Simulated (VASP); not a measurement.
# CrSeS in VASP: notebook

CrSeS is run at these levels: r2SCAN, PBE; tasks: single point, relaxation of cell and atoms.

Everything below comes from runs of VASP 6.6.1. Logs are shortened: lines on timing, memory, paths and dates and some standing lists are left out, and cuts for length are marked.

### Step 1. The cell of the first run

The cell holds a slab with vacuum, 3 atoms: a = 3.125 Å, b = 3.125 Å, c = 30.258 Å, α = 90.00°, β = 90.00°, γ = 120.00°.

### Step 2. Single point, r2SCAN

File POSCAR:

```
CrSeS
1.0
    3.1245472748      0.0000000000      0.0000000000
   -1.5622736374      2.7059373153      0.0000000000
    0.0000000000      0.0000000000     30.2576682784
Cr S Se
1 1 1
Direct
    0.3333333333      0.6666666667      0.2994059186
    0.6666666667      0.3333333333      0.3461663648
    0.6666666667      0.3333333333      0.2467634959
```

File INCAR.step1:

```
PREC = Accurate ; ENCUT = 440
ISMEAR = -1 ; SIGMA = 0.02
LREAL = False ; LASPH = True
NELM = 120 ; LDIPOL = True
IDIPOL = 3 ; DIPOL = 0.5 0.5 0.297
NBANDS = 19 ; GGA = PE
ALGO = Normal ; EDIFF = 1E-5
LWAVE = True ; LCHARG = False
GGA_COMPAT = False ; NELMDL = -8
```

File INCAR.step2:

```
PREC = Accurate ; ENCUT = 440
EDIFF = 1E-6 ; ISMEAR = -1
SIGMA = 0.02 ; LREAL = False
LASPH = True ; NELM = 120
ALGO = Normal ; ISIF = 2
LWAVE = False ; LCHARG = False
LDIPOL = True ; IDIPOL = 3
DIPOL = 0.5 0.5 0.297 ; METAGGA = R2SCAN
LMIXTAU = True ; NBANDS = 19
ISTART = 1 ; GGA_COMPAT = False
```

File KPOINTS:

```
regular mesh
0
Gamma
  12 12 1
```

Potentials or basis: VASP PAW PBE potentials, release 64 (Cr_pv, S, Se).

Launch:

```sh
cat potpaw_PBE.64/Cr_pv/POTCAR potpaw_PBE.64/S/POTCAR potpaw_PBE.64/Se/POTCAR > POTCAR
cp INCAR.step1 INCAR
mpirun -np 1 vasp_std > vasp.out
cp INCAR.step2 INCAR
mpirun -np 1 vasp_std > vasp.out
```

OUTCAR:

```text
PREC = Accurate
   ENCUT = 440
   EDIFF = 1E-6
   ISMEAR = -1
   LREAL = False
   LASPH = True
   NELM = 120
   ISIF = 2
   METAGGA = R2SCAN
   ISTART = 1

 ion  position               nearest neighbor table
   1  0.333  0.667  0.299-   2 2.29   2 2.29   2 2.29   3 2.41   3 2.41   3 2.41
   2  0.667  0.333  0.346-   1 2.29   1 2.29   1 2.29
   3  0.667  0.333  0.247-   1 2.41   1 2.41   1 2.41

  LATTYP: Found a hexagonal cell.
 ALAT       =     3.1245472748
 C/A-ratio  =     9.6838567694

  Lattice vectors:

 A1 = (   3.1245472748,   0.0000000000,   0.0000000000)
 A2 = (  -1.5622736374,   2.7059373153,   0.0000000000)
 A3 = (   0.0000000000,   0.0000000000,  30.2576682784)

Analysis of symmetry for initial positions (statically):
=====================================================================
 Subroutine PRICEL returns:
 Original cell was already a primitive cell.

 Routine SETGRP: Setting up the symmetry group for a
 hexagonal supercell.

 Subroutine GETGRP returns: Found  6 space group operations
 (whereof  6 operations were pure point group operations)
 out of a pool of 24 trial point group operations.

The static configuration has the point symmetry C_3v.

Analysis of symmetry for dynamics (positions and initial velocities):
=====================================================================
 Subroutine PRICEL returns:
 Original cell was already a primitive cell.

 Routine SETGRP: Setting up the symmetry group for a
 hexagonal supercell.

 Subroutine GETGRP returns: Found  6 space group operations
 (whereof  6 operations were pure point group operations)
 out of a pool of 24 trial point group operations.

The dynamic configuration has the point symmetry C_3v.

 Subroutine INISYM returns: Found  6 space group operations
 (whereof  6 operations are pure point group operations),
 and found     1 'primitive' translations

----------------------------------------------------------------------------------------

                                     Primitive cell

  volume of cell :     255.8234

  direct lattice vectors                    reciprocal lattice vectors
     3.124547275  0.000000000  0.000000000     0.320046366  0.184778855  0.000000000
    -1.562273637  2.705937315  0.000000000     0.000000000  0.369557711  0.000000000
     0.000000000  0.000000000 30.257668278     0.000000000  0.000000000  0.033049473

  length of vectors
     3.124547275  3.124547275 30.257668278     0.369557711  0.369557711  0.033049473

  position of ions in fractional coordinates (direct lattice)
     0.333333333  0.666666667  0.299405919
     0.666666667  0.333333333  0.346166365
     0.666666667  0.333333333  0.246763496

  ion indices of the primitive-cell ions
   primitive index   ion index
                 1           1
                 2           2
                 3           3

----------------------------------------------------------------------------------------

 KPOINTS: regular mesh

Automatic generation of k-mesh.
 Grid dimensions read from file:
 generate k-points for:   12   12    1

 Generating k-lattice:

  Cartesian coordinates                     Fractional coordinates (reciprocal lattice)
     0.026670530  0.015398238  0.000000000     0.083333333 -0.000000000  0.000000000
     0.000000000  0.030796476  0.000000000     0.000000000  0.083333333  0.000000000
     0.000000000  0.000000000  0.033049473     0.000000000  0.000000000  1.000000000

  Length of vectors
     0.030796476  0.030796476  0.033049473

  Shift w.r.t. Gamma in fractional coordinates (k-lattice)
     0.000000000  0.000000000  0.000000000

 Subroutine IBZKPT returns following result:
 ===========================================

 Found     19 irreducible k-points:

 Following reciprocal coordinates:
            Coordinates               Weight
  0.000000  0.000000  0.000000      1.000000
  0.083333  0.000000  0.000000      6.000000
  0.166667  0.000000  0.000000      6.000000
  0.250000  0.000000  0.000000      6.000000
  0.333333  0.000000  0.000000      6.000000
  0.416667  0.000000  0.000000      6.000000
[... 11 lines left out ...]
  0.333333  0.250000  0.000000     12.000000
  0.333333  0.333333  0.000000      2.000000
   k-points           NKPTS =     19   k-points in BZ     NKDIM =     19   number of bands    NBANDS=     19
   number of dos      NEDOS =    301   number of ions     NIONS =      3
   total plane-waves  NPLWV = 120960
   dimension x,y,z NGX =    24 NGY =   24 NGZ =  210
   dimension x,y,z NGXF=    48 NGYF=   48 NGZF=  420
   ions per type =               1   1   1
   NGX,Y,Z   is equivalent  to a cutoff of  12.77, 12.77, 11.54 a.u.
   NGXF,Y,Z  is equivalent  to a cutoff of  25.54, 25.54, 23.08 a.u.
 SYSTEM =  unknown system
   PREC   = accura    normal or accurate (medium, high low for compatibility)
   ISTART =      1    job   : 0-new  1-cont  2-samecut
   ICHARG =      0    charge: 1-file 2-atom 10-const
   ISPIN  =      1    spin polarized calculation?
   LNONCOLLINEAR =      F non collinear calculations
   LSORBIT =      F    spin-orbit coupling
   LASPH  =      T    aspherical Exc in radial PAW
   ENCUT  =  440.0 eV  32.34 Ry    5.69 a.u.   5.34  5.34 51.75*2*pi/ulx,y,z
   NELM   =    120;   NELMIN=  2; NELMDL=  0     # of ELM steps
   EDIFF  = 0.1E-05   stopping-criterion for ELM
   LREAL  =      F    real-space projection
   EDIFFG = 0.1E-04   stopping-criterion for IOM
   NSW    =      0    number of steps for IOM
   IBRION =     -1    ionic relax: 0-MD 1-quasi-New 2-CG
   NFREE  =      0    steps in history (QN), initial steepest desc. (CG)
   ISIF   =      2    stress and relaxation
   ISYM   =      2    0-nonsym 1-usesym 2-fastsym
   POTIM  = 0.5000    time-step for ionic-motion
   TEBEG  =    0.0;   TEEND  =   0.0 temperature during run
   PSTRESS=    0.0 pullay stress
   NELECT =      24.0000    total number of electrons
   NUPDOWN=      -1.0000    fix difference up-down
   EMIN   =  10.00;   EMAX   =-10.00  energy-range for DOS
   EFERMI =   0.00;   METHOD = LEGACY
   ISMEAR =    -1;   SIGMA  =   0.02  broadening in eV -4-tet -1-fermi 0-gaus
   EFERMI_NEDOS =   21; number of points for ismear=-14 and -15
   IALGO  =     38    algorithm
   IMIX   =      4    mixing-type and parameters
     AMIX     =   0.40;   BMIX     =  1.00
     AMIX_MAG =   1.60;   BMIX_MAG =  1.00
  volume/ion in A,a.u.               =      85.27       575.46
  Fermi-wavevector in a.u.,A,eV,Ry     =   0.743872  1.405715  7.528733  0.553346
  Thomas-Fermi vector in A             =   1.839091
   LORBIT       =      0    0 simple, 1 ext, 2 COOP (PROOUT), +10 PAW based schemes
   METAGGA = R2SCAN    functional components
   LHFCALC =     F    Hartree Fock is set to
   AEXX    =    0.0000 exact exchange contribution
   IVDW    =     0    specifies the selected vdW correction
   LEPSILON=     F    determine dielectric tensor
   LRPA    =     F    only Hartree local field effects (RPA)
 non-spin polarized calculation
  energy-cutoff  :      440.00
  volume of cell :      255.82
 maximum number of plane-waves:      5443
 NGX is ok and might be reduce to    24
   NGX = 11   NGY = 11   NGZ =103

 number of electron      23.9999990 magnetization

 dipolmoment           0.000000      0.000000      0.037474 electrons x Angstroem

 Free energy of the ion-electron system (eV)
  ---------------------------------------------------
  ext. energy  EPLUGINS =         0.00000000
  ---------------------------------------------------
  free energy    TOTEN  =       -38.90246477 eV

  energy without entropy =      -38.90246477  energy(sigma->0) =      -38.90246477

 E-fermi :  -2.9442     XC(G=0):  -2.5444

 val. band max:       -3.3672602452   @ k =   0.0000   0.0000   0.0000
 cond. band min:      -2.5479326709   @ k =   0.3333   0.3333   0.0000
 fundamental gap:      0.8193275743
 Fermi energy:        -2.9441818460

 k-point     1 :       0.0000    0.0000    0.0000
  band No.  band energies     occupation
      1     -48.0279      2.00000
      2     -47.9726      2.00000
      3     -47.9726      2.00000
      4     -18.9673      2.00000
      5     -17.4374      2.00000
      6      -9.2586      2.00000
[... 11 lines left out ...]
     18       1.8189      0.00000
     19       2.2824      0.00000

 k-point     2 :       0.0833    0.0000    0.0000
  band No.  band energies     occupation
      1     -48.0265      2.00000
      2     -47.9797      2.00000
      3     -47.9743      2.00000
      4     -18.8544      2.00000
      5     -17.3549      2.00000
      6      -9.1489      2.00000
[... 11 lines left out ...]
     18       1.9685      0.00000
     19       2.4274      0.00000

 k-point     3 :       0.1667    0.0000    0.0000
  band No.  band energies     occupation
      1     -48.0228      2.00000
      2     -47.9992      2.00000
      3     -47.9789      2.00000
      4     -18.5269      2.00000
      5     -17.1168      2.00000
      6      -8.8442      2.00000
[... 11 lines left out ...]
     18       2.3876      0.00000
     19       2.8512      0.00000

 k-point     4 :       0.2500    0.0000    0.0000
  band No.  band energies     occupation
      1     -48.0257      2.00000
      2     -48.0177      2.00000
      3     -47.9852      2.00000
      4     -18.0222      2.00000
      5     -16.7550      2.00000
      6      -8.4565      2.00000
[... 297 lines left out ...]
     18       3.3878      0.00000
     19       5.0503      0.00000

 k-point    18 :       0.3333    0.2500    0.0000
  band No.  band energies     occupation
      1     -48.0604      2.00000
      2     -48.0277      2.00000
      3     -48.0058      2.00000
      4     -16.4200      2.00000
      5     -15.6345      2.00000
      6      -9.0195      2.00000
[... 11 lines left out ...]
     18       2.8553      0.00000
     19       4.6628      0.00000

 k-point    19 :       0.3333    0.3333    0.0000
  band No.  band energies     occupation
      1     -48.0528      2.00000
      2     -48.0396      2.00000
      3     -48.0051      2.00000
      4     -16.3120      2.00000
      5     -15.5551      2.00000
      6      -8.5278      2.00000
[... 11 lines left out ...]
     18       2.8880      0.00000
     19       4.0829      0.00000

------------------------ aborting loop because EDIFF is reached ----------------------------------------

 vacuum level on the upper side and lower side of the slab       (xc-potential included)         0.391        -0.392

  FORCE on cell =-STRESS in cart. coord.  units (eV):
  Direction    XX          YY          ZZ          XY          YZ          ZX
  --------------------------------------------------------------------------------------
  -------------------------------------------------------------------------------------
  Total       -0.0521196     -0.0521196     -0.0957760     -0.0000000      0.0000000      0.0000000
  in kB       -0.3264162     -0.3264162     -0.5998283     -0.0000000      0.0000000      0.0000000
  external PRESSURE =      -0.4175536 kB  Pullay stress =       0.0000000 kB

 VOLUME and BASIS-vectors are now :
 -----------------------------------------------------------------------------
  energy-cutoff  :      440.00
  volume of cell :      255.82
      direct lattice vectors                 reciprocal lattice vectors
     3.124547275  0.000000000  0.000000000     0.320046366  0.184778855  0.000000000
    -1.562273637  2.705937315  0.000000000     0.000000000  0.369557711  0.000000000
     0.000000000  0.000000000 30.257668278     0.000000000  0.000000000  0.033049473

 POSITION                                       TOTAL-FORCE (eV/Angst)
 -----------------------------------------------------------------------------------
     -0.00000      1.80396      9.05932        -0.000000      0.000000      0.026914
      1.56227      0.90198     10.47419         0.000000      0.000000     -0.018285
      1.56227      0.90198      7.46649         0.000000     -0.000000     -0.008628
 -----------------------------------------------------------------------------------
    total drift:                                0.000000     -0.000001     -0.001631

  FREE ENERGIE OF THE ION-ELECTRON SYSTEM (eV)
  ---------------------------------------------------
  free  energy   TOTEN  =       -38.9024647737 eV

  energy  without entropy=      -38.9024647736  energy(sigma->0) =      -38.90246477

 vacuum level on the upper side and lower side of the slab         2.750         1.951
```

It took 4.7 min on 1 thread of Intel Xeon 6975P-C (Granite Rapids), shared host; peak memory 0.42 GiB.

What came out:

- Free energy: -38.9025 eV
- Largest force: 0.027 eV/Å
- Band gap on the k mesh: 0.82 eV (least direct gap 0.86 eV)

Forces on the atoms (eV/Å):
```
Cr   0.000  0.000  0.027
S    0.000  0.000 -0.018
Se   0.000  0.000 -0.009
```

Caveat: the PAW data sets were made with another functional, which shifts forces and pressure a little.

### Step 3. Single point, r2SCAN

POSCAR is that of step 2.

File INCAR.step1:

```
PREC = Accurate
ENCUT = 440
ISMEAR = 0
SIGMA = 0.01
LREAL = False
LASPH = True
NELM = 120
LDIPOL = True
IDIPOL = 3
DIPOL = 0.5 0.5 0.297
NBANDS = 19
GGA = PE
ALGO = Normal
EDIFF = 1E-5
LWAVE = True
LCHARG = False
GGA_COMPAT = False
NELMDL = -8
```

File INCAR.step2:

```
PREC = Accurate
ENCUT = 440
EDIFF = 1E-6
ISMEAR = 0
SIGMA = 0.01
LREAL = False
LASPH = True
NELM = 120
ALGO = Normal
ISIF = 2
LWAVE = False
LCHARG = False
LDIPOL = True
IDIPOL = 3
DIPOL = 0.5 0.5 0.297
METAGGA = R2SCAN
LMIXTAU = True
NBANDS = 19
ISTART = 1
GGA_COMPAT = False
```

KPOINTS is that of step 2.

Potentials or basis: VASP PAW PBE potentials, release 64 (Cr_pv, S, Se).

Launch:

```sh
cat potpaw_PBE.64/Cr_pv/POTCAR potpaw_PBE.64/S/POTCAR potpaw_PBE.64/Se/POTCAR > POTCAR
cp INCAR.step1 INCAR
mpirun -np 1 vasp_std > vasp.out
cp INCAR.step2 INCAR
mpirun -np 1 vasp_std > vasp.out
```

It took 4.6 min on 1 thread of Intel Xeon 6975P-C (Granite Rapids), shared host; peak memory 0.43 GiB.

It converged, with:

```yaml
Free_energy: -38.9025 eV
Largest_force: 0.027 eV/Å
Band_gap_on_the_k_mesh: 0.82 eV (least direct gap 0.86 eV)
```

Forces on the atoms (eV/Å):
```
Cr   0.000  0.000  0.027
S    0.000  0.000 -0.018
Se   0.000  0.000 -0.009
```

Levels at points of the mesh, in eV from the valence-band top:
```tsv
k point	band 8	band 9	band 10	band 11	band 12	band 13	band 14	band 15	band 16	band 17
(0.00, 0.00, 0.00)	-2.16	-2.06	-1.06	-1.06	0.00	2.81	2.81	3.21	3.21	3.49
(0.50, 0.00, 0.00)	-3.99	-2.71	-1.75	-0.98	-0.68	1.12	1.39	3.18	3.42	3.45
```

Caveat: the PAW data sets were made with another functional, which shifts forces and pressure a little. Spin polarisation is off, so any magnetic state and its effect on volume and gap are missing.

### Step 4. Relaxation of cell and atoms, PBE

This run uses another cell than the first one.

File INCAR:

```
SYSTEM = CrSeS
PREC = Accurate
ENCUT = 500
EDIFF = 1E-7
ISMEAR = -1
SIGMA = 0.02
LREAL = .FALSE.
LASPH = .TRUE.
NELM = 120
ALGO = Normal
ISIF = 3
LWAVE = .FALSE.
LCHARG = .FALSE.
LDIPOL = .TRUE.
IDIPOL = 3
DIPOL = 0.5 0.5 0.500
GGA = PE
IBRION = 2
NSW = 80
EDIFFG = -0.005
GGA_COMPAT = .FALSE.
NELMIN = 4
NELMDL = -8
```

File KPOINTS:

```
Automatic mesh
0
G
  12 12 1
  0 0 0
```

File POSCAR:

```
CrSeS
1.0
    3.3069510950      0.0000000000      0.0000000000
   -1.6534755475      2.8639036573      0.0000000000
    0.0000000000      0.0000000000     18.0000000000
Cr S Se
1 1 1
Direct
    0.3333333333      0.6666666667      0.5000000000
    0.6666666667      0.3333333333      0.5896898372
    0.6666666667      0.3333333333      0.4103101628
```

Launch:

```sh
cat potpaw_PBE.64/Cr_pv/POTCAR potpaw_PBE.64/S/POTCAR potpaw_PBE.64/Se/POTCAR > POTCAR
mpirun -np 1 vasp_std > vasp.out
```

It took 5.9 min on 1 thread of Intel Xeon 6975P-C (Granite Rapids), shared host; peak memory 0.31 GiB.

Results (log left out):

| Quantity | Value |
| --- | --- |
| Free energy | -18.8506 eV |
| Relaxed cell | a = 3.126 Å, b = 3.126 Å, c = 17.278 Å, α = 90.00°, β = 90.00°, γ = 120.00° |
| Space group after relaxing (to 0.1 Å) | P3m1 (No. 156) |
| Energy gained by relaxing | 188.2 meV/atom |
| Ionic steps | 14 |
| Largest force after relaxing | 0.005 eV/Å |
| Band gap on the k mesh | 0.83 eV (least direct gap 0.85 eV) |

Forces in eV/Å, atoms in the order of the input:
```
Cr   0.000  0.000 -0.003
S    0.000  0.000  0.005
Se   0.000  0.000 -0.002
```

The path:
```
step  energy change (eV)  largest force (eV/Å)  pressure (GPa)  volume (Å³)
   1              0.0000                2.5017           -4.80       170.47
   2             -0.0641                3.4103            7.64       131.82
   3             -0.5279                0.9976           -0.12       148.31
   4             -0.5285                0.9694            0.06       147.77
   5             -0.5540                0.7088            0.04       146.31
   6             -0.5616                0.2362            0.01       146.79
   7             -0.5642                0.0916           -0.20       146.77
   8             -0.5644                0.0450           -0.16       146.78
   9             -0.5646                0.0408            0.09       145.93
  10             -0.5647                0.0136            0.01       146.23
  11             -0.5647                0.0118           -0.01       146.26
  12             -0.5647                0.0126           -0.01       146.25
  13             -0.5647                0.0050           -0.01       146.21
  14             -0.5647                0.0047            0.00       146.22
```

Final structure:
```
CELL_PARAMETERS angstrom
3.12598 0.00000 0.00000
-1.56299 2.70718 0.00000
0.00000 0.00000 17.27809
ATOMIC_POSITIONS crystal
Cr 0.33333 0.66667 0.50365
S 0.66667 0.33333 0.58616
Se 0.66667 0.33333 0.41020
```

Levels at points of the mesh, in eV from the valence-band top:
| k point | band 10 | band 11 | band 12 | band 13 | band 14 | band 15 |
| --- | --- | --- | --- | --- | --- | --- |
| (0.00, 0.00, 0.00) | -0.90 | -0.90 | 0.00 | 2.71 | 2.71 | 3.11 |
| (0.50, 0.00, 0.00) | -1.62 | -0.76 | -0.64 | 1.09 | 1.35 | 2.99 |

Spin polarisation is off, so any magnetic state and its effect on volume and gap are missing.

### Step 5. Overview

| task | level | cell | cutoff (eV) | smearing | gap on the mesh (eV) | largest force (eV/Å) |
| --- | --- | --- | --- | --- | --- | --- |
| single point | r2SCAN | a = 3.125, b = 3.125, c = 30.258 Å, angles 90.0, 90.0, 120.0°, 3 atoms, atomic positions A | 440 | fermi-dirac 0.02 eV | 0.82 | 0.03 |
| single point | r2SCAN | a = 3.125, b = 3.125, c = 30.258 Å, angles 90.0, 90.0, 120.0°, 3 atoms, atomic positions A | 440 | gaussian 0.01 eV | 0.82 | 0.03 |
| relaxation of cell and atoms | PBE | relaxed from a = 3.307, b = 3.307, c = 18.000 Å, angles 90.0, 90.0, 120.0°, 3 atoms, atomic positions B | 500 | fermi-dirac 0.02 eV | 0.83 | - |

Alike in all rows: potentials or basis VASP PAW PBE potentials, release 64 (Cr_pv, S, Se); no spin polarisation; k mesh 12 × 12 × 1.

Caveats: the PAW data sets were made with another functional, which shifts forces and pressure a little (at least some runs).

Absolute energies hang on the potentials; compare differences alone.

Refining the calculation:

There is a fault in the input of one of the VASP runs behind these results (CrSeS, PBE, 12×12×1 mesh). ISIF = 3 relaxes the whole cell, including the vector across the vacuum. That length has no physical value to relax to, so the relaxed volume means nothing, and if the vacuum shrinks the periodic images begin to interact. Only the in-plane vectors should relax.

The run was repeated with this line in the INCAR, all else as before:

```
LATTICE_CONSTRAINTS = .TRUE. .TRUE. .FALSE.
```

|  | first run | second run |
| --- | --- | --- |
| length of the vector across the vacuum (Å) | 17.278 | 18.000 |
| relaxed length of the first cell vector (Å) | 3.126 | 3.125 |
| relaxed length of the second cell vector (Å) | 3.126 | 3.125 |
| gap on the k mesh (eV) | 0.83 | 0.83 |

The first run's third vector and volume are artefacts of the relaxation. The in-plane vectors agree to 0.002 Å, so those stand.

Both runs used VASP 6.6.1, the later one in a build with local bug fixes that don't change this comparison. The second took 7.1 min on one core of an Intel Xeon 6975P-C, on a shared host.
